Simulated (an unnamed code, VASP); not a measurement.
# Cross-check of SiO2 between VASP and the unnamed code

One calculation is typed for both programs; each brings its own data sets. How far apart do they land? The cell is taken from a series of runs on this material, whose earlier steps may have relaxed, scaled, displaced or heated it; both programs get it as it stands.

Method: plane waves, with VASP 6.6.1 beside it; PBEsol, in the unnamed code.

## Step 1: The starting structure

The cell holds 3 atoms: 1 Si and 2 O. Cell: a = 2.759 Å, b = 2.699 Å, c = 28.308 Å, α = 90.0°, β = 90.0°, γ = 120.7°. Vacuum lies along c.

## Step 2: VASP: zone-centre phonons, PBEsol

Second derivatives magnify differences that forces hide, and they need a tight electronic threshold.

Lines of VASP's logs that name or quote its potential files are left out.

File INCAR:

```
SYSTEM = SiO2
PREC = Accurate
ENCUT = 600
EDIFF = 1E-08
NELM = 120
ISMEAR = 0
SIGMA = 0.01
LREAL = .FALSE.
ALGO = Normal
GGA = PS
NBANDS = 14
LORBIT = 11
LWAVE = .FALSE.
LCHARG = .FALSE.
ISIF = 2
LDIPOL = .TRUE.
IDIPOL = 3
DIPOL = 0.5 0.5 0.353
LVHAR = .TRUE.
IBRION = 8
LASPH = .TRUE.
GGA_COMPAT = .FALSE.
EFERMI = MIDGAP
NELMDL = -8
KPAR = 2
```

File POSCAR:

```
SiO2
1.0
    2.7586710601      0.0000000000      0.0000000000
   -1.3793355300      2.3194943871      0.0000000000
    0.0000000000      0.0000000000     28.3080000000
Si O
1 2
Direct
    0.0000000000      0.0000000000      0.3532570298
    0.3320050794      0.6640101588      0.3850990692
    0.6679949206      0.3359898412      0.3214149904
```

File KPOINTS:

```
Automatic mesh
0
Gamma
12 12 1
0 0 0
```

PAW data sets: Si and O (PBE family, release 64).

Launch:

```sh
$ mpirun -np 2 vasp_std
```

Numbers of over 12 decimals in the logs are rounded to 6 here.

Output:

```text
[banner, memory and clock lines left out]
running    2 mpi-ranks, on    1 nodes
 distrk:  each k-point on    1 cores,    2 groups
 distr:  one band on    1 cores,    1 groups

 POSCAR found type information on POSCAR SiO
 POSCAR found :  2 types and       3 ions
|                                                                             |
|               ----> ADVICE to this user running VASP <----                  |
|                                                                             |
|     You enforced a specific xc type in the INCAR file but a different       |
|     [... a line on the potential file left out ...]
|     I HOPE YOU KNOW WHAT YOU ARE DOING!                                     |
|                                                                             |

 LDA part: xc-table for (Slater+PW92), standard interpolation
 POSCAR, INCAR and KPOINTS ok, starting setup
 FFT: planning ... GRIDC
 FFT: planning ... GRID_SOFT
 FFT: planning ... GRID
 WAVECAR not read
 entering main loop
       N       E                     dE             d eps       ncg     rms          rms(c)
DAV:   1     0.169740645506E+03    0.16974E+03   -0.62858E+03  1236   0.934E+02
DAV:   2    -0.667679973724E+01   -0.17642E+03   -0.15356E+03  2088   0.205E+02
DAV:   3    -0.255950508854E+02   -0.18918E+02   -0.18793E+02  1672   0.931E+01
DAV:   4    -0.259363642387E+02   -0.34131E+00   -0.34086E+00  1582   0.144E+01
DAV:   5    -0.259424254774E+02   -0.60612E-02   -0.60592E-02  1600   0.178E+00
DAV:   6    -0.259425908348E+02   -0.16536E-03   -0.16535E-03  1606   0.294E-01
DAV:   7    -0.259425963712E+02   -0.55364E-05   -0.55363E-05  1648   0.479E-02
DAV:   8    -0.259425965837E+02   -0.21256E-06   -0.21252E-06  1630   0.916E-03    0.113E+01
DAV:   9    -0.239725262041E+02    0.19701E+01   -0.58816E+00  1600   0.197E+01    0.537E+00
DAV:  10    -0.239652705803E+02    0.72556E-02   -0.40440E-01  1642   0.421E+00    0.201E+00
DAV:  11    -0.239544890324E+02    0.10782E-01   -0.19459E-02  1636   0.137E+00    0.736E-01
DAV:  12    -0.239518310389E+02    0.26580E-02   -0.58786E-03  1648   0.693E-01    0.149E-01
DAV:  13    -0.239516645922E+02    0.16645E-03   -0.81972E-04  1662   0.211E-01    0.582E-02
DAV:  14    -0.239515912178E+02    0.73374E-04   -0.29198E-04  1612   0.139E-01    0.236E-02
[...]
DAV:  21    -0.239522953642E+02   -0.15189E-04   -0.51696E-07  1528   0.295E-03    0.374E-04
DAV:  22    -0.239523007659E+02   -0.54017E-05   -0.74798E-08  1558   0.145E-03    0.221E-04
DAV:  23    -0.239523034120E+02   -0.26461E-05   -0.51211E-08  1466   0.752E-04    0.109E-04
DAV:  24    -0.239523042696E+02   -0.85761E-06   -0.53191E-09  1280   0.374E-04    0.606E-05
DAV:  25    -0.239523044046E+02   -0.13498E-06   -0.53958E-10  1232   0.140E-04    0.289E-05
DAV:  26    -0.239523044685E+02   -0.63916E-07   -0.34291E-10  1190   0.102E-04    0.164E-05
DAV:  27    -0.239523044804E+02   -0.11894E-07   -0.56826E-11  1214   0.575E-05    0.519E-06
DAV:  28    -0.239523044857E+02   -0.53552E-08    0.17961E-11  1070   0.321E-05
   1 F= -.23952304E+02 E0= -.23952304E+02  d E =0.000000E+00
 Linear response reoptimize wavefunctions to high precision
DAV:   1    -0.239523044872E+02   -0.14380E-08    0.40728E-11  1142   0.181E-05
DAV:   2    -0.239523044872E+02   -0.90949E-11    0.39378E-11  1286   0.616E-06
 Linear response DOF=           6
 Linear response progress:
  Degree of freedom:   1/  6
       N       E                     dE             d eps       ncg     rms          rms(c)
RMM:   1    -0.160066730003E-01   -0.16007E-01    0.15861E-02  3055   0.124E+00
RMM:   2    -0.136259836517E-01    0.23807E-02   -0.12237E-03  2187   0.263E-01    0.142E-01
RMM:   3    -0.135853879245E-01    0.40596E-04   -0.67955E-05  2064   0.578E-02    0.840E-02
RMM:   4    -0.136341360891E-01   -0.48748E-04   -0.76057E-05  2223   0.605E-02    0.493E-03
RMM:   5    -0.136099710972E-01    0.24165E-04   -0.20490E-06  2295   0.105E-02    0.123E-03
RMM:   6    -0.136068873699E-01    0.30837E-05   -0.68510E-08  2394   0.190E-03    0.531E-04
RMM:   7    -0.136052282145E-01    0.16592E-05   -0.74686E-09  2382   0.746E-04    0.897E-05
RMM:   8    -0.136050233843E-01    0.20483E-06   -0.66517E-11  2393   0.163E-04    0.383E-05
RMM:   9    -0.136052627316E-01   -0.23935E-06   -0.44140E-10  2376   0.726E-05    0.422E-06
RMM:  10    -0.136052631871E-01   -0.45546E-09   -0.10354E-09  2469   0.199E-05    0.197E-06
 first order change of Fermi-energy   0.40146E-04
 force on displaced ion       1 direction 1 : -14.378   0.000   0.000
 Linear response progress:
  Degree of freedom:   2/  6
       N       E                     dE             d eps       ncg     rms          rms(c)
RMM:   1    -0.155066756103E-01   -0.15507E-01    0.21599E-02  3042   0.125E+00
RMM:   2    -0.136567510887E-01    0.18499E-02   -0.12030E-03  2203   0.257E-01    0.158E-01
RMM:   3    -0.135929507969E-01    0.63800E-04   -0.10501E-04  2241   0.692E-02    0.929E-02
RMM:   4    -0.136369959310E-01   -0.44045E-04   -0.82660E-05  2307   0.637E-02    0.715E-03
RMM:   5    -0.136310373123E-01    0.59586E-05   -0.14336E-06  2429   0.842E-03    0.306E-03
RMM:   6    -0.136171184476E-01    0.13919E-04   -0.56440E-07  2347   0.512E-03    0.662E-04
RMM:   7    -0.136158064665E-01    0.13120E-05   -0.11364E-08  2390   0.997E-04    0.275E-04
[...]
RMM:  11    -0.376123545768E-01   -0.21865E-05   -0.86819E-07  2486   0.344E-03    0.252E-04
RMM:  12    -0.376113144119E-01    0.10402E-05   -0.45439E-08  2509   0.112E-03    0.195E-04
RMM:  13    -0.376072098432E-01    0.41046E-05    0.65877E-08  2511   0.967E-04    0.913E-05
RMM:  14    -0.376031525040E-01    0.40573E-05    0.40853E-07  2501   0.496E-04    0.740E-05
RMM:  15    -0.375999337325E-01    0.32188E-05    0.43574E-07  2508   0.340E-04    0.340E-05
RMM:  16    -0.375987620992E-01    0.11716E-05    0.18652E-07  2472   0.192E-04    0.289E-05
RMM:  17    -0.375980672316E-01    0.69487E-06   -0.95326E-08  2489   0.126E-04    0.458E-06
RMM:  18    -0.375978935871E-01    0.17364E-06    0.11027E-07  2480   0.706E-05    0.854E-06
RMM:  19    -0.375978290354E-01    0.64552E-07    0.11473E-07  2479   0.342E-05    0.105E-06
RMM:  20    -0.375978193846E-01    0.96508E-08   -0.16419E-08  2372   0.179E-05    0.909E-07
 first order change of Fermi-energy   0.92785E-01
 force on displaced ion       1 direction 3 :  -0.000  -2.179 -38.987
 Linear response progress:
  Degree of freedom:   4/  6
       N       E                     dE             d eps       ncg     rms          rms(c)
RMM:   1    -0.353853491220E+00   -0.35385E+00    0.33322E-01  4340   0.440E+00
RMM:   2    -0.347935623955E+00    0.59179E-02   -0.11214E-02  3671   0.704E-01    0.202E-01
RMM:   3    -0.349303611055E+00   -0.13680E-02   -0.72432E-04  3117   0.199E-01    0.111E-01
RMM:   4    -0.351418010984E+00   -0.21144E-02   -0.63947E-04  3280   0.181E-01    0.201E-02
RMM:   5    -0.351297487446E+00    0.12052E-03   -0.32530E-05  3846   0.394E-02    0.265E-03
RMM:   6    -0.351289361008E+00    0.81264E-05   -0.81582E-07  4232   0.709E-03    0.114E-03
RMM:   7    -0.351291048316E+00   -0.16873E-05   -0.53567E-08  4253   0.157E-03    0.142E-04
RMM:   8    -0.351293568716E+00   -0.25204E-05   -0.10449E-08  4257   0.364E-04    0.754E-05
RMM:   9    -0.351293150489E+00    0.41823E-06   -0.14090E-08  4258   0.150E-04    0.297E-05
RMM:  10    -0.351293819620E+00   -0.66913E-06   -0.99431E-09  4120   0.828E-05    0.341E-06
RMM:  11    -0.351293852774E+00   -0.33154E-07    0.90224E-09  4318   0.471E-05    0.144E-06
RMM:  12    -0.351293864268E+00   -0.11494E-07    0.45971E-08  4172   0.413E-05    0.328E-07
RMM:  13    -0.351293866389E+00   -0.21203E-08    0.15497E-08  3946   0.406E-05    0.118E-07
 first order change of Fermi-energy   0.56648E-04
 force on displaced ion       2 direction 1 : -11.785  -0.000  -0.004
 Linear response progress:
  Degree of freedom:   5/  6
       N       E                     dE             d eps       ncg     rms          rms(c)
RMM:   1    -0.353615399563E+00   -0.35362E+00    0.33271E-01  2529   0.441E+00
RMM:   2    -0.347375510459E+00    0.62399E-02   -0.12110E-02  2172   0.718E-01    0.205E-01
RMM:   3    -0.348781389071E+00   -0.14059E-02   -0.73726E-04  1843   0.200E-01    0.113E-01
RMM:   4    -0.350922930081E+00   -0.21415E-02   -0.62513E-04  1971   0.179E-01    0.203E-02
RMM:   5    -0.350843461616E+00    0.79468E-04   -0.29857E-05  2357   0.378E-02    0.428E-03
RMM:   6    -0.350803518293E+00    0.39943E-04   -0.91585E-07  2399   0.781E-03    0.122E-03
RMM:   7    -0.350812506108E+00   -0.89878E-05   -0.41532E-08  2475   0.173E-03    0.294E-04
RMM:   8    -0.350811449321E+00    0.10568E-05   -0.33413E-09  2478   0.382E-04    0.790E-05
RMM:   9    -0.350811374114E+00    0.75207E-07   -0.69316E-10  2454   0.116E-04    0.282E-05
RMM:  10    -0.350811856920E+00   -0.48281E-06   -0.70104E-10  2459   0.741E-05    0.893E-06
RMM:  11    -0.350811886052E+00   -0.29132E-07   -0.11624E-09  2455   0.588E-05    0.637E-06
RMM:  12    -0.350811861370E+00    0.24682E-07   -0.26910E-09  2469   0.845E-05    0.370E-06
RMM:  13    -0.350811837789E+00    0.23581E-07   -0.25604E-09  2486   0.493E-05    0.152E-06
RMM:  14    -0.350811837397E+00    0.39161E-09   -0.25248E-09  2428   0.388E-05    0.889E-07
 first order change of Fermi-energy  -0.18179E+00
 force on displaced ion       2 direction 2 :  -0.000 -13.683  -0.888
 Linear response progress:
  Degree of freedom:   6/  6
       N       E                     dE             d eps       ncg     rms          rms(c)
RMM:   1    -0.436899722693E+00   -0.43690E+00    0.17109E-01  3154   0.455E+00
RMM:   2    -0.398919280844E+00    0.37980E-01   -0.19347E-02  2344   0.104E+00    0.265E-01
RMM:   3    -0.399338119024E+00   -0.41884E-03   -0.38663E-03  2295   0.395E-01    0.114E-01
RMM:   4    -0.399898755141E+00   -0.56064E-03   -0.28110E-04  2427   0.110E-01    0.557E-02
RMM:   5    -0.400463869314E+00   -0.56511E-03   -0.11228E-04  2286   0.635E-02    0.119E-02
RMM:   6    -0.400463287391E+00    0.58192E-06   -0.72136E-06  2423   0.155E-02    0.427E-03
RMM:   7    -0.400426298544E+00    0.36989E-04   -0.13395E-06  2355   0.824E-03    0.143E-03
RMM:   8    -0.400441364692E+00   -0.15066E-04   -0.61143E-07  2300   0.320E-03    0.957E-04
RMM:   9    -0.400465356711E+00   -0.23992E-04   -0.13563E-06  2430   0.469E-03    0.444E-04
RMM:  10    -0.400466916448E+00   -0.15597E-05   -0.30224E-07  2478   0.196E-03    0.310E-04
RMM:  11    -0.400465976697E+00    0.93975E-06   -0.20591E-07  2499   0.139E-03    0.234E-04
RMM:  12    -0.400461182721E+00    0.47940E-05   -0.51486E-08  2508   0.835E-04    0.921E-05
RMM:  13    -0.400458740072E+00    0.24426E-05   -0.48951E-08  2503   0.395E-04    0.875E-05
RMM:  14    -0.400455689760E+00    0.30503E-05   -0.38245E-08  2502   0.323E-04    0.312E-05
RMM:  15    -0.400454753702E+00    0.93606E-06   -0.48850E-08  2496   0.145E-04    0.166E-05
RMM:  16    -0.400453732070E+00    0.10216E-05    0.13390E-08  2488   0.144E-04    0.696E-06
RMM:  17    -0.400453569011E+00    0.16306E-06    0.24424E-08  2488   0.895E-05    0.400E-06
RMM:  18    -0.400453450492E+00    0.11852E-06    0.39000E-08  2501   0.803E-05    0.230E-06
RMM:  19    -0.400453575849E+00   -0.12536E-06    0.10837E-08  2461   0.608E-05    0.968E-07
RMM:  20    -0.400453628822E+00   -0.52973E-07    0.22775E-08  2415   0.477E-05    0.121E-06
RMM:  21    -0.400453683719E+00   -0.54897E-07   -0.83632E-10  2400   0.460E-05    0.315E-07
RMM:  22    -0.400453715815E+00   -0.32096E-07   -0.20817E-09  2407   0.445E-05    0.210E-07
RMM:  23    -0.400453733638E+00   -0.17823E-07    0.26600E-10  2377   0.439E-05    0.186E-07
RMM:  24    -0.400453737262E+00   -0.36246E-08   -0.92720E-09  2335   0.434E-05    0.709E-08
 first order change of Fermi-energy  -0.28195E+01
 force on displaced ion       2 direction 3 :  -0.000  -0.921 -30.598
 Linear response finished
```

OUTCAR, selected parts (step 2):

```text
ion  position               nearest neighbor table
   1  0.000  0.000  0.353-   3 1.78   2 1.78   3 1.82   2 1.82   3 1.82   2 1.82
   2  0.332  0.664  0.385-   1 1.78   1 1.82   1 1.82
   3  0.668  0.336  0.321-   1 1.78   1 1.82   1 1.82

  LATTYP: Found a base centered orthorhombic cell.
 ALAT       =     2.7586710601
 B/A-ratio  =     1.6816027258
 C/A-ratio  =    10.2614626330

 Subroutine GETGRP returns: Found  4 space group operations
 (whereof  2 operations were pure point group operations)

The static configuration has the point symmetry C_1h.
 The point group associated with its full space group is C_2h.

 Found     43 irreducible k-points:

   k-points           NKPTS =     43   k-points in BZ     NKDIM =     43   number of bands    NBANDS=     14

   dimension x,y,z NGX =    24 NGY =   24 NGZ =  240
   dimension x,y,z NGXF=    48 NGYF=   48 NGZF=  480

   ENCUT  =  600.0 eV  44.10 Ry    6.64 a.u.   5.51  5.39 56.54*2*pi/ulx,y,z

   NELECT =      16.0000    total number of electrons

 k-points in reciprocal lattice and weights: Automatic mesh
   0.00000000  0.00000000  0.00000000       0.007
   0.08333333 -0.00000000  0.00000000       0.028
   0.16666667  0.00000000  0.00000000       0.028
   0.25000000  0.00000000  0.00000000       0.028
   0.33333333 -0.00000000  0.00000000       0.028
   0.41666667 -0.00000000  0.00000000       0.028
   0.50000000  0.00000000  0.00000000       0.014
   0.00000000  0.08333333  0.00000000       0.014
   0.08333333  0.08333333  0.00000000       0.028
[...]
0.16666667  0.41666667  0.00000000       0.014
   0.00000000  0.50000000  0.00000000       0.007

 dipolmoment           0.000000      0.000000      0.000000 electrons x Angstroem

 average (electrostatic) potential at core
       1 -94.8145       2 -80.4092       3 -80.4092

  Total       -2.3101641     -0.3713826     -0.0314036     -0.0000000      0.0193965      0.0000000
  in kB      -20.4338871     -3.2849575     -0.2777711     -0.0000000      0.1715660      0.0000000
  external PRESSURE =      -7.9988719 kB  Pullay stress =       0.0000000 kB

  energy-cutoff  :      600.00
  volume of cell :      181.14
      direct lattice vectors                 reciprocal lattice vectors
     2.758671060  0.000000000  0.000000000     0.362493381  0.215564221  0.000000000
    -1.379335530  2.319494387  0.000000000     0.000000000  0.431128441  0.000000000
     0.000000000  0.000000000 28.308000000     0.000000000  0.000000000  0.035325703

 POSITION                                       TOTAL-FORCE (eV/Angst)
 -----------------------------------------------------------------------------------
      0.00000      0.00000     10.00000         0.000000      0.000000      0.000000
      0.00000      1.54017     10.90138         0.000000      0.010615      0.031980
      1.37934      0.77933      9.09862        -0.000000     -0.010615     -0.031980
 -----------------------------------------------------------------------------------
    total drift:                                0.000000      0.000000      0.000039

 Eigenvectors and eigenvalues of the dynamical matrix
 ----------------------------------------------------

   1 f  =   29.770652 THz   187.054525 2PiTHz  993.042067 cm-1   123.121469 meV
             X         Y         Z           dx          dy          dz
      0.000000  0.000000 10.000000    -0.000000   -0.045196   -0.627857
      0.000000  1.540168 10.901384     0.000000    0.029936    0.548617
      1.379336  0.779327  9.098616     0.000000    0.029936    0.548617

   2 f  =   20.195144 THz   126.889831 2PiTHz  673.637486 cm-1    83.520366 meV
             X         Y         Z           dx          dy          dz
      0.000000  0.000000 10.000000    -0.000000   -0.000000    0.000000
      0.000000  1.540168 10.901384     0.000000    0.055350    0.704937
      1.379336  0.779327  9.098616    -0.000000   -0.055350   -0.704937

   3 f  =   17.379047 THz   109.195775 2PiTHz  579.702618 cm-1    71.873932 meV
             X         Y         Z           dx          dy          dz
      0.000000  0.000000 10.000000     0.000000    0.728343   -0.028084
      0.000000  1.540168 10.901384    -0.000000   -0.482435    0.040256
      1.379336  0.779327  9.098616    -0.000000   -0.482435    0.040256

   4 f  =   16.584067 THz   104.200767 2PiTHz  553.184936 cm-1    68.586160 meV
             X         Y         Z           dx          dy          dz
      0.000000  0.000000 10.000000     0.000000   -0.000000    0.000000
      0.000000  1.540168 10.901384    -0.000000   -0.704937    0.055350
      1.379336  0.779327  9.098616     0.000000    0.704937   -0.055350

   5 f  =   15.818599 THz    99.391192 2PiTHz  527.651681 cm-1    65.420441 meV
             X         Y         Z           dx          dy          dz
      0.000000  0.000000 10.000000     0.000000    0.000000   -0.000000
      0.000000  1.540168 10.901384     0.707107   -0.000000    0.000000
      1.379336  0.779327  9.098616    -0.707107    0.000000   -0.000000

   6 f  =   15.326926 THz    96.301914 2PiTHz  511.251210 cm-1    63.387043 meV
             X         Y         Z           dx          dy          dz
      0.000000  0.000000 10.000000     0.729818   -0.000000    0.000000
      0.000000  1.540168 10.901384    -0.483408    0.000000   -0.000000
      1.379336  0.779327  9.098616    -0.483408    0.000000   -0.000000

   7 f/i=    0.000852 THz     0.005355 2PiTHz    0.028428 cm-1     0.003525 meV
             X         Y         Z           dx          dy          dz
      0.000000  0.000000 10.000000     0.683641    0.000000    0.000000
      0.000000  1.540168 10.901384     0.516059    0.000000    0.000000
      1.379336  0.779327  9.098616     0.516059    0.000000    0.000000

   8 f/i=    0.000901 THz     0.005664 2PiTHz    0.030069 cm-1     0.003728 meV
             X         Y         Z           dx          dy          dz
      0.000000  0.000000 10.000000     0.000000   -0.683644   -0.000006
      0.000000  1.540168 10.901384     0.000000   -0.516057   -0.000004
      1.379336  0.779327  9.098616     0.000000   -0.516057   -0.000004

   9 f/i=    4.135644 THz    25.985018 2PiTHz  137.950236 cm-1    17.103642 meV
             X         Y         Z           dx          dy          dz
      0.000000  0.000000 10.000000    -0.000000   -0.010190    0.777822
      0.000000  1.540168 10.901384     0.000000    0.006742    0.444297
      1.379336  0.779327  9.098616     0.000000    0.006742    0.444297

 ELASTIC MODULI CONTR FROM IONIC RELAXATION (kBar)
 Direction    XX          YY          ZZ          XY          YZ          ZX
 --------------------------------------------------------------------------------
 XX         -84.5319    -67.6956   -162.9268     -0.0000    -66.8083     -0.0000
 YY         -67.6956    -83.7187   -175.9776     -0.0000     23.6852      0.0000
 ZZ        -162.9268   -175.9776   -384.1920     -0.0000     -9.7365     -0.0000
 XY          -0.0000     -0.0000     -0.0000    -18.3262      0.0000    -66.0652
 YZ         -66.8083     23.6852     -9.7365      0.0000   -254.7215     -0.0000
 ZX          -0.0000      0.0000     -0.0000    -66.0652     -0.0000   -238.1630
 --------------------------------------------------------------------------------

 vacuum level on the upper side and lower side of the slab         2.027         2.027
```

The gap is read on the k-mesh alone, so it is an upper bound where the band edges lie off the mesh. Energies printed during the response cycles are not total energies of the cell. The PAW data sets were made with PBE, which is usual practice but a small mismatch for other functionals.

## A fault in the set-up: the dipole correction in a response run

The input of VASP's phonon run in step 2 combines linear response (IBRION = 8) with the dipole correction (LDIPOL). VASP doesn't warn of that, but in this version the combination can spoil the modes that move atoms along the normal. The modes show it: a free slab can be moved in any direction at no cost, so three of them must be zero, yet only two lie within 10 cm⁻¹ of zero.

The rerun leaves the dipole correction out. Changes to INCAR:

```diff
-LDIPOL = .TRUE.
-IDIPOL = 3
-DIPOL = 0.5 0.5 0.353
-LVHAR = .TRUE.
-KPAR = 2
+KPAR = 4
```

KPAR shares the k points among the ranks. Before and after:

| run | LDIPOL |
| --- | --- |
| first run | on |
| rerun | off |
| finite displacements | on |

The modes in cm⁻¹, with imaginary ones negative and each column sorted, so that a row need not be the same vibration throughout:

| no. | first run | rerun | finite displacements |
| --- | --- | --- | --- |
| 1 | -138.0 | -0.1 | -0.1 |
| 2 | 0.0 | 0.0 | -0.1 |
| 3 | 0.0 | 0.0 | 0.0 |
| 4 | 511.3 | 511.3 | 511.3 |
| 5 | 527.7 | 527.7 | 527.2 |
| 6 | 553.2 | 553.2 | 553.3 |
| 7 | 579.7 | 579.0 | 579.2 |
| 8 | 673.6 | 671.2 | 670.9 |
| 9 | 993.0 | 914.0 | 920.6 |

Finite displacements (IBRION = 6) are an independent check, and do work with the dipole correction. Row by row, the rerun and that check differ by at most 6.7 cm⁻¹. Differences are taken before rounding. The first run was on 2 MPI ranks of Intel Xeon Platinum 8259CL at 2.50GHz (Skylake/Cascade Lake), shared host. The new runs used another build of VASP 6.6.1, on 4 MPI ranks of AMD EPYC (Zen 3) in a virtual machine, shared host.

Row by row, the first run and the rerun differ most at no. 1 (-138.0 against -0.1 cm⁻¹) and no. 9 (993.0 against 914.0 cm⁻¹). These values supersede the first ones. Other numbers and conclusions above still rest on the first settings, and may be off too.

(Part 1 of 2 ends here.)

[Lines on the potential files, build, host, timing and source positions are cut from VASP's logs without a mark.]

[Logs are printed without paths, hosts, clocks, repeated set-up lines and the standing remarks that a program may print on its own settings, such as how far it seeks lower states.]

[Hosts, paths, dates, database ids (printed as entryN), source tags and the programs' standing remarks are cut or masked in the printed files.]

[VASP runs that did not converge can be left out without a line of their own.]
